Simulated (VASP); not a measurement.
Here is a VASP 6.6.1 calculation.

The input INCAR:

```
  PREC = Accurate
  ENCUT = 520
  EDIFF = 1E-8
  ISMEAR = 0
  SIGMA = 0.01
  LREAL = False
  LASPH = True
  NELM = 60
  ALGO = Normal
  ISIF = 2
  LWAVE = False
  LCHARG = False
  METAGGA = R2SCAN
  LMIXTAU = True
  LCALCEPS = True
```

KPOINTS

```
regular mesh
0
Gamma
  6 6 6
```

File POSCAR:

```
GaP
1.0
    0.0000000000      2.7253992874      2.6163833159
    2.7253992874      0.0000000000      2.6163833159
    2.7253992874      2.7253992874      0.0000000000
Ga P
1 1
Direct
    0.0000000000      0.0000000000      0.0000000000
    0.2500000000      0.2500000000      0.2500000000
```

Potentials or basis: VASP PAW PBE potentials, release 64 (Ga_d, P).

Command:

```bash
$ cat potpaw_PBE.64/Ga_d/POTCAR potpaw_PBE.64/P/POTCAR > POTCAR
$ mpirun -np 1 vasp_std > vasp.out
```

Task: Estimate the electronic dielectric tensor (diagonal).

Result: 9.02, 9.02, 8.63.

Task: Predict the Born charges (mean of the diagonal).

Result: Ga +2.11; P -2.11 e.

Task: Predict the band gap on the k mesh.

Result: 1.47 eV (least direct gap 2.54 eV).

Dipole moments of the cell (e·Å, modulo the quantum; the electronic one includes what the last applied field induces): ionic 6.814, 6.814, 6.541; electronic 0.010, 0.010, 0.026

Caveat: the cell differs from its parent crystal (uniaxial z strain -4.0%). A k mesh can miss the band edges.

Run time: the VASP run behind this (2 atoms in its input) took 25 min of wall time on one MPI rank of Intel Xeon 6975P-C (Granite Rapids). The host was shared, so the time is rough.

A second look at the settings:

There is a warning in the output of the VASP run above:

```
One or more components of EFIELD_PEAD are too large for comfort. In
all probability, you are too near to the onset of Zener tunneling.
Possible SOLUTIONS:
) Choose a smaller electric field.
) Use a less dense grid of k-points.
```

The finite field is too strong for this gap and k mesh. Near the onset of Zener tunnelling the polarised state is no longer stable, and the response needn't be linear. A weaker field also needs a tight EDIFF, as the signal shrinks with it.

The run was repeated with this line in the INCAR, all else as before:

```
EFIELD_PEAD = 0.002 0.002 0.002
```

The warning no longer appears.

|  | first run | second run |
| --- | --- | --- |
| electronic dielectric constant, mean of the diagonal | 8.89 | 8.92 |
| largest Born charge in size, mean of the diagonal (e) | 2.11 | 2.15 |

With the change the largest Born charge rises by 0.04 e. The weaker field's signal is nearer the noise of the electronic convergence, so the difference is a guide to the uncertainty rather than a correction.

Both runs used VASP 6.6.1, the later one in a build with local bug fixes that don't change this comparison. The second took 12 min on one core of an Intel Xeon Platinum 8259CL, on a shared host.
